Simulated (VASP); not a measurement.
Here is a VASP 6.6.1 calculation.

Contents of INCAR:

```
PREC = Accurate ; ENCUT = 520
EDIFF = 1E-8 ; ISMEAR = 0
SIGMA = 0.01 ; LREAL = False
LASPH = True ; NELM = 80
ALGO = Normal ; ISIF = 2
LWAVE = False ; LCHARG = False
METAGGA = R2SCAN ; LMIXTAU = True
LCALCEPS = True
```

KPOINTS

```
regular mesh
0
Gamma
  6 6 6
```

POSCAR

```
CdTe
1.0
    0.0000000000      3.2799551162      3.3127546673
    3.2799551162      0.0000000000      3.3127546673
    3.2799551162      3.2799551162      0.0000000000
Cd Te
1 1
Direct
    0.0000000000      0.0000000000      0.0000000000
    0.2500000000      0.2500000000      0.2500000000
```

Potentials or basis: VASP PAW PBE potentials, release 64 (Cd, Te).

Launch:

```console
$ cat potpaw_PBE.64/Cd/POTCAR potpaw_PBE.64/Te/POTCAR > POTCAR
$ mpirun -np 1 vasp_std > vasp.out
```

Q: Predict the electronic dielectric tensor (diagonal).

A: 7.32, 7.32, 7.37.

Q: Estimate the Born charges (mean of the diagonal).

A: Cd +2.26; Te -2.26 e.

Q: Predict the band gap on the k mesh.

A: 1.11 eV.

Electronic dielectric tensor:
```
7.32 0.00 0.00
0.00 7.32 0.00
0.00 0.00 7.37
```

Caveat: the cell differs from its parent crystal (uniaxial z strain +1.0%); spin-orbit coupling is left out, which moves the levels of the heavy elements.

The VASP run behind this (2 atoms in its input) needed 37 min of wall time on one MPI rank of Intel Xeon 6975P-C (Granite Rapids). The host was shared with other jobs, which can slow a run.

A closer look at the VASP input:

The output of the VASP run above holds a warning:

```
One or more components of EFIELD_PEAD are too large for comfort. In
all probability, you are too near to the onset of Zener tunneling.
Possible SOLUTIONS:
) Choose a smaller electric field.
) Use a less dense grid of k-points.
```

The finite field is too strong for this gap and k mesh. Near the onset of Zener tunnelling the polarised state is no longer stable, and the response needn't be linear. A weaker field also needs a tight EDIFF, as the signal shrinks with it.

The run was repeated with this line in the INCAR, all else as before:

```
EFIELD_PEAD = 0.002 0.002 0.002
```

The warning no longer appears.

|  | first run | second run |
| --- | --- | --- |
| electronic dielectric constant, mean of the diagonal | 7.34 | 7.29 |
| largest Born charge in size, mean of the diagonal (e) | 2.26 | 2.26 |

Here the values hardly move, which could only be known by checking.

Both runs used VASP 6.6.1, the later one in a build with local bug fixes. The second took 36 min on one core of an Intel Xeon Platinum 8375C, on a shared host.
